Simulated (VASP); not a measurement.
# Os (Cmce) in VASP: relaxation of cell and atoms with PBEsol

Aim: the relaxation of cell and atoms of Os with PBEsol.

All numbers are computed with VASP 6.6.1; they aren't measurements. Logs are shortened: lines on timing, memory, paths and dates and some standing lists are left out, and cuts for length are marked.

**1. Starting point**

It takes space group Cmce (No. 64, orthorhombic). The conventional cell has a = 5.106 Å, b = 3.374 Å, c = 6.882 Å, α = 90.00°, β = 90.00°, γ = 90.00°. Around Os (site symmetry m) lie 1 Os at 1.90 Å.

The cell was built by a generator and needn't be a form met in nature.

**2. Relaxation of cell and atoms, PBEsol**

INCAR reads:

```
PREC = Accurate ; ENCUT = 600
EDIFF = 1E-7 ; ISMEAR = 0
SIGMA = 0.1 ; LREAL = F
LASPH = T ; NELM = 100
ALGO = Normal ; ISIF = 3
LWAVE = F ; LCHARG = F
GGA = PS ; IBRION = 2
NSW = 90 ; EDIFFG = -0.04
```

KPOINTS reads:

```
regular mesh
0
Gamma
  6 6 4
```

POSCAR reads:

```
Os
1.0
    2.5527705329     -1.6871860380      0.0000000000
    2.5527705329      1.6871860380      0.0000000000
    0.0000000000      0.0000000000      6.8824523259
Os
4
Direct
    0.8500000000      0.1500000000      0.1170000000
    0.6500000000      0.3500000000      0.6170000000
    0.1500000000      0.8500000000      0.8830000000
    0.3500000000      0.6500000000      0.3830000000
```

Potentials or basis: VASP PAW PBE potentials, release 64 (Os).

Launch:

```
cat potpaw_PBE.64/Os/POTCAR > POTCAR
mpirun -np 1 vasp_std > vasp.out
```

OUTCAR:

```text
PREC = Accurate
   ENCUT = 600
   EDIFF = 1E-7
   ISMEAR = 0
   LREAL = F
   LASPH = T
   NELM = 100
   ISIF = 3
   GGA = PS
   IBRION = 2
   NSW = 90
   EDIFFG = -0.04

 ion  position               nearest neighbor table
   1  0.850  0.150  0.117-   3 1.90   4 2.49   4 2.49   3 2.86   3 3.09   3 3.09   4 3.14   4 3.14

   2  0.650  0.350  0.617-   4 1.90   3 2.49   3 2.49   4 2.86   4 3.09   4 3.09   3 3.14   3 3.14

   3  0.150  0.850  0.883-   1 1.90   2 2.49   2 2.49   1 2.86   1 3.09   1 3.09   2 3.14   2 3.14

   4  0.350  0.650  0.383-   2 1.90   1 2.49   1 2.49   2 2.86   2 3.09   2 3.09   1 3.14   1 3.14

  LATTYP: Found a base centered orthorhombic cell.
 ALAT       =     3.3743720760
 B/A-ratio  =     1.5130344108
 C/A-ratio  =     2.0396246089

  Lattice vectors:

 A1 = (  -2.5527705329,  -1.6871860380,   0.0000000000)
 A2 = (   2.5527705329,  -1.6871860380,   0.0000000000)
 A3 = (   0.0000000000,   0.0000000000,   6.8824523259)

Analysis of symmetry for initial positions (statically):
=====================================================================
 Subroutine PRICEL returns:
 Original cell was already a primitive cell.

 Routine SETGRP: Setting up the symmetry group for a
 base centered orthorhombic supercell.

 Subroutine GETGRP returns: Found  8 space group operations
 (whereof  4 operations were pure point group operations)
 out of a pool of  8 trial point group operations.

The static configuration has the point symmetry C_2h.
 The point group associated with its full space group is D_2h.

Analysis of symmetry for dynamics (positions and initial velocities):
=====================================================================
 Subroutine PRICEL returns:
 Original cell was already a primitive cell.

 Routine SETGRP: Setting up the symmetry group for a
 base centered orthorhombic supercell.

 Subroutine GETGRP returns: Found  8 space group operations
 (whereof  4 operations were pure point group operations)
 out of a pool of  8 trial point group operations.

The dynamic configuration has the point symmetry C_2h.
 The point group associated with its full space group is D_2h.

 Subroutine INISYM returns: Found  8 space group operations
 (whereof  4 operations are pure point group operations),
 and found     1 'primitive' translations

----------------------------------------------------------------------------------------

                                     Primitive cell

  volume of cell :      59.2854

  direct lattice vectors                    reciprocal lattice vectors
     2.552770533 -1.687186038  0.000000000     0.195865627 -0.296351433  0.000000000
     2.552770533  1.687186038  0.000000000     0.195865627  0.296351433  0.000000000
     0.000000000  0.000000000  6.882452326     0.000000000  0.000000000  0.145297047

  length of vectors
     3.059940215  3.059940215  6.882452326     0.355228821  0.355228821  0.145297047

  position of ions in fractional coordinates (direct lattice)
     0.850000000  0.150000000  0.117000000
     0.650000000  0.350000000  0.617000000
     0.150000000  0.850000000  0.883000000
     0.350000000  0.650000000  0.383000000

  ion indices of the primitive-cell ions
   primitive index   ion index
                 1           1
                 2           2
                 3           3
                 4           4

----------------------------------------------------------------------------------------

 KPOINTS: regular mesh

Automatic generation of k-mesh.
 Grid dimensions read from file:
 generate k-points for:    6    6    4

 Generating k-lattice:

  Cartesian coordinates                     Fractional coordinates (reciprocal lattice)
     0.032644271 -0.049391905  0.000000000     0.166666667  0.000000000  0.000000000
     0.032644271  0.049391905  0.000000000     0.000000000  0.166666667  0.000000000
     0.000000000  0.000000000  0.036324262     0.000000000  0.000000000  0.250000000

  Length of vectors
     0.059204804  0.059204804  0.036324262

  Shift w.r.t. Gamma in fractional coordinates (k-lattice)
     0.000000000  0.000000000  0.000000000

 Subroutine IBZKPT returns following result:
 ===========================================

 Found     39 irreducible k-points:

 Following reciprocal coordinates:
            Coordinates               Weight
  0.000000  0.000000  0.000000      1.000000
  0.166667 -0.000000  0.000000      4.000000
  0.333333 -0.000000  0.000000      4.000000
  0.500000  0.000000  0.000000      2.000000
  0.166667  0.166667  0.000000      2.000000
  0.333333  0.166667  0.000000      4.000000
[... 16 lines left out ...]
  0.333333  0.333333  0.250000      4.000000
  0.500000  0.333333  0.250000      8.000000
 [... further k-points ...]
   k-points           NKPTS =     39   k-points in BZ     NKDIM =     39   number of bands    NBANDS=     20
   number of dos      NEDOS =    301   number of ions     NIONS =      4
   total plane-waves  NPLWV =  32256
   dimension x,y,z NGX =    24 NGY =   24 NGZ =   56
   dimension x,y,z NGXF=    48 NGYF=   48 NGZF=  112
   ions per type =               4
   NGX,Y,Z   is equivalent  to a cutoff of  13.04, 13.04, 13.53 a.u.
   NGXF,Y,Z  is equivalent  to a cutoff of  26.08, 26.08, 27.05 a.u.
 SYSTEM =  unknown system
   PREC   = accura    normal or accurate (medium, high low for compatibility)
   ISTART =      0    job   : 0-new  1-cont  2-samecut
   ICHARG =      2    charge: 1-file 2-atom 10-const
   ISPIN  =      1    spin polarized calculation?
   LNONCOLLINEAR =      F non collinear calculations
   LSORBIT =      F    spin-orbit coupling
   LASPH  =      T    aspherical Exc in radial PAW
   ENCUT  =  600.0 eV  44.10 Ry    6.64 a.u.   6.11  6.11 13.75*2*pi/ulx,y,z
   NELM   =    100;   NELMIN=  2; NELMDL= -5     # of ELM steps
   EDIFF  = 0.1E-06   stopping-criterion for ELM
   LREAL  =      F    real-space projection
   EDIFFG = -.4E-01   stopping-criterion for IOM
   NSW    =     90    number of steps for IOM
   IBRION =      2    ionic relax: 0-MD 1-quasi-New 2-CG
   NFREE  =      1    steps in history (QN), initial steepest desc. (CG)
   ISIF   =      3    stress and relaxation
   ISYM   =      2    0-nonsym 1-usesym 2-fastsym
   POTIM  = 0.5000    time-step for ionic-motion
   TEBEG  =    0.0;   TEEND  =   0.0 temperature during run
   PSTRESS=    0.0 pullay stress
   NELECT =      32.0000    total number of electrons
   NUPDOWN=      -1.0000    fix difference up-down
   EMIN   =  10.00;   EMAX   =-10.00  energy-range for DOS
   EFERMI =   0.00;   METHOD = LEGACY
   ISMEAR =     0;   SIGMA  =   0.10  broadening in eV -4-tet -1-fermi 0-gaus
   EFERMI_NEDOS =   21; number of points for ismear=-14 and -15
   IALGO  =     38    algorithm
   IMIX   =      4    mixing-type and parameters
     AMIX     =   0.40;   BMIX     =  1.00
     AMIX_MAG =   1.60;   BMIX_MAG =  1.00
  volume/ion in A,a.u.               =      14.82       100.02
  Fermi-wavevector in a.u.,A,eV,Ry     =   1.332935  2.518881 24.173670  1.776715
  Thomas-Fermi vector in A             =   2.461831
   LORBIT       =      0    0 simple, 1 ext, 2 COOP (PROOUT), +10 PAW based schemes
   GGA     = PS    functional components
   LHFCALC =     F    Hartree Fock is set to
   AEXX    =    0.0000 exact exchange contribution
   IVDW    =     0    specifies the selected vdW correction
   LEPSILON=     F    determine dielectric tensor
   LRPA    =     F    only Hartree local field effects (RPA)
 conjugate gradient relaxation of ions
 non-spin polarized calculation
 Gauss-broadening in eV      SIGMA  =   0.10
  energy-cutoff  :      600.00
  volume of cell :       59.29
 maximum number of plane-waves:      2004
   NGX = 13   NGY = 13   NGZ = 27

--------------------------------------- Ionic step        1  -------------------------------------------

 number of electron      32.0000001 magnetization

 Free energy of the ion-electron system (eV)
  ---------------------------------------------------
  ext. energy  EPLUGINS =         0.00000000
  ---------------------------------------------------
  free energy    TOTEN  =       -36.26467588 eV

  energy without entropy =      -36.23754663  energy(sigma->0) =      -36.25111125

------------------------ aborting loop because EDIFF is reached ----------------------------------------

  FORCE on cell =-STRESS in cart. coord.  units (eV):
  Direction    XX          YY          ZZ          XY          YZ          ZX
  --------------------------------------------------------------------------------------
  -------------------------------------------------------------------------------------
  Total       -8.4416844     26.8984124     60.7162883      0.0000000      0.0000000      0.0000000
  in kB     -228.1349027    726.9244430   1640.8460592      0.0000000      0.0000000      0.0000000
  external PRESSURE =     713.2118665 kB  Pullay stress =       0.0000000 kB
[... 1766 lines left out ...]
      6       5.1474      2.00000
[... 12 lines left out ...]
     19      16.9414      0.00000
     20      17.3026      0.00000

 [... further k-points ...]

[... ionic steps 4 to 37 ...]

--------------------------------------- Ionic step       38  -------------------------------------------

 number of electron      32.0000001 magnetization

------------------------ aborting loop because EDIFF is reached ----------------------------------------

  FORCE on cell =-STRESS in cart. coord.  units (eV):
  Direction    XX          YY          ZZ          XY          YZ          ZX
  --------------------------------------------------------------------------------------
  -------------------------------------------------------------------------------------
  Total        0.1910198      0.2981387     -0.5376440      0.0000000      0.0000000      0.0000000
  in kB        5.4742609      8.5440825    -15.4078456      0.0000000      0.0000000      0.0000000
  external PRESSURE =      -0.4631674 kB  Pullay stress =       0.0000000 kB
[... 61 lines left out ...]
  energy  without entropy=      -48.3210054942  energy(sigma->0) =      -48.33122519

--------------------------------------- Ionic step       40  -------------------------------------------

 number of electron      31.9999999 magnetization

 Free energy of the ion-electron system (eV)
  ---------------------------------------------------
  ext. energy  EPLUGINS =         0.00000000
  ---------------------------------------------------
  free energy    TOTEN  =       -48.34175826 eV

  energy without entropy =      -48.32168930  energy(sigma->0) =      -48.33172378

 E-fermi :   9.3483     XC(G=0): -14.1600

 val. band max:        9.3405514271   @ k =   0.1667  -0.0000   0.5000
 cond. band min:       9.3701502645   @ k =   0.5000   0.3333   0.5000
 fundamental gap:      0.0295988374
 Fermi energy:         9.3483075130

 k-point     1 :       0.0000    0.0000    0.0000
  band No.  band energies     occupation
      1      -1.6823      2.00000
      2       1.4543      2.00000
      3       1.4555      2.00000
      4       1.5720      2.00000
      5       2.2458      2.00000
      6       3.9255      2.00000
[... 574 lines left out ...]
  FREE ENERGIE OF THE ION-ELECTRON SYSTEM (eV)
  ---------------------------------------------------
  free  energy   TOTEN  =       -48.3417582616 eV

  energy  without entropy=      -48.3216892996  energy(sigma->0) =      -48.33172378

 reached required accuracy - stopping structural energy minimisation
```

It took 16 min on 1 thread of Intel Xeon Platinum 8488C (Sapphire Rapids), shared host; peak memory 0.22 GiB.

What came out:

* Free energy: -48.3418 eV
* Relaxed volume: 13.97 Å³/atom
* Relaxed cell: a = 2.714 Å, b = 2.714 Å, c = 7.590 Å, α = 90.00°, β = 90.00°, γ = 89.98°
* Space group after relaxing (to 0.05 Å): I4/mmm (No. 139)
* Energy gained by relaxing: 3019.3 meV/atom
* Ionic steps: 40
* Pressure after relaxing: 0.1 GPa
* Largest force after relaxing: 0.004 eV/Å

Forces in eV/Å, atoms in the order of the input:
```
Os   0.000 -0.004  0.001
Os   0.000  0.004  0.001
Os   0.000  0.004 -0.001
Os   0.000 -0.004 -0.001
```

The path:
```tsv
step	energy change (eV)	largest force (eV/Å)	pressure (GPa)	volume (Å³)
1	0.0000	15.8553	71.32	59.29
2	-2.7210	0.3354	-13.01	122.17
3	-2.8151	0.5744	-14.30	119.21
4	-2.8807	0.7440	-15.40	116.64
5	-4.5125	0.5140	-22.33	86.76
6	-5.8976	2.1159	-14.27	72.67
7	-5.9605	2.9171	3.83	65.88
8	-6.0424	2.5997	-7.08	69.33
9	-10.6076	0.9403	-28.52	65.39
10	-10.6132	0.9371	-28.42	65.35
11	-2.6956	8.2760	221.82	44.10
12	-11.1238	2.1393	-7.01	60.65
13	-11.1442	2.3293	-2.90	59.93
14	-11.1469	2.4491	-0.26	59.49
15	-11.6854	0.6555	12.33	55.57
16	-11.6978	0.6216	9.89	56.01
17	-11.5065	0.6910	-22.42	60.44
18	-11.7522	0.4664	-1.84	57.37
19	-11.7522	0.4667	-1.57	57.33
20	-11.7862	0.5050	-1.36	57.17
21	-11.8685	0.6542	-0.36	56.68
22	-11.8261	0.6248	4.76	55.63
23	-11.8926	0.7066	0.87	56.34
24	-11.9040	0.6823	0.77	56.31
25	-11.9348	0.5886	0.56	56.23
26	-11.9772	0.3938	0.50	56.07
27	-11.9655	0.4115	2.08	55.75
28	-11.9902	0.3213	0.78	55.96
29	-12.0142	0.2696	0.11	56.02
30	-12.0557	0.2216	-1.61	56.21
31	-12.0159	0.1854	-4.14	56.54
32	-12.0618	0.2102	-2.37	56.30
33	-12.0662	0.2079	0.12	55.96
34	-12.0665	0.2066	0.84	55.87
35	-12.0688	0.1724	0.67	55.87
36	-12.0732	0.0924	0.30	55.89
37	-12.0745	0.0012	-0.12	55.91
38	-12.0749	0.0208	-0.05	55.91
39	-12.0768	0.0079	0.03	55.89
40	-12.0771	0.0043	0.09	55.89
```

Final structure:
```
Os
1.0
     1.91910   -1.91841    0.00000
     1.91910    1.91841    0.00000
     0.00000    0.00000    7.58977
Os
4
Cartesian
  1.9191 -0.9588 0.9485
  1.9191 -0.9596 4.7434
  1.9191 0.9588 6.6413
  1.9191 0.9596 2.8464
```

Levels at points of the mesh, in eV from the Fermi level:
```
           k point  band 13  band 14  band 15  band 16  band 17  band 18  band 19  band 20
(0.00, 0.00, 0.00)    -0.97    -0.97    -0.96    -0.96    -0.20     0.03     0.93     0.94
(0.50, 0.00, 0.00)    -1.63    -1.63    -0.39    -0.39    -0.36    -0.36     2.29     2.29
(0.50, 0.50, 0.00)     2.10     2.11     2.32     2.32     2.92     2.93     2.93     3.11
(0.00, 0.00, 0.50)    -0.88    -0.88    -0.33    -0.33     0.11     0.11     1.45     1.45
(0.50, 0.00, 0.50)    -2.38    -2.38    -2.38    -2.38     1.28     1.28     1.28     1.28
(0.50, 0.50, 0.50)     0.89     0.89     0.89     0.89     2.93     2.93     2.93     2.93
```

Caveat: the k mesh is coarse (spacing up to 0.37 Å⁻¹), so the values aren't converged; the bands computed are all filled at some k points, so no gap is given; the PAW data sets were made with another functional, which shifts forces and pressure a little. The run has no spin-orbit coupling, so splittings on Os are missing.

Refining the calculation:

The output of the VASP run above holds a warning:

```
Your highest band is occupied at some k-points! Unless you are
performing a calculation for an insulator or semiconductor, without
unoccupied bands, you have included TOO FEW BANDS!! Please increase
the parameter NBANDS in file INCAR to ensure that the highest band
is unoccupied at all k-points. It is always recommended to include
a few unoccupied bands to accelerate the convergence of
molecular-dynamics runs (even for insulators or semiconductors),
since the presence of unoccupied bands improves wavefunction
prediction and helps to suppress 'band-crossings'.
```

With 20 bands the highest one wasn't always empty. A run without an empty band can't tell whether further states should be occupied, and if they should, its results are off.

So the calculation was run again with this line in the INCAR, all else as before:

```
NBANDS = 28
```

The warning no longer appears.

|  | first run | second run |
| --- | --- | --- |
| energy per atom, σ → 0 (eV) | -12.0829 | -12.0829 |
| relaxed volume per atom (Å³) | 13.97 | 13.96 |
| relaxed length of the first cell vector (Å) | 2.714 | 2.713 |
| relaxed length of the third cell vector (Å) | 7.590 | 7.589 |

Here the values hardly move, which could only be known by checking.

Both runs used VASP 6.6.1, the later one in a build with local bug fixes. The second took 15 min on one core of an Intel Xeon 6975P-C, on a shared host.
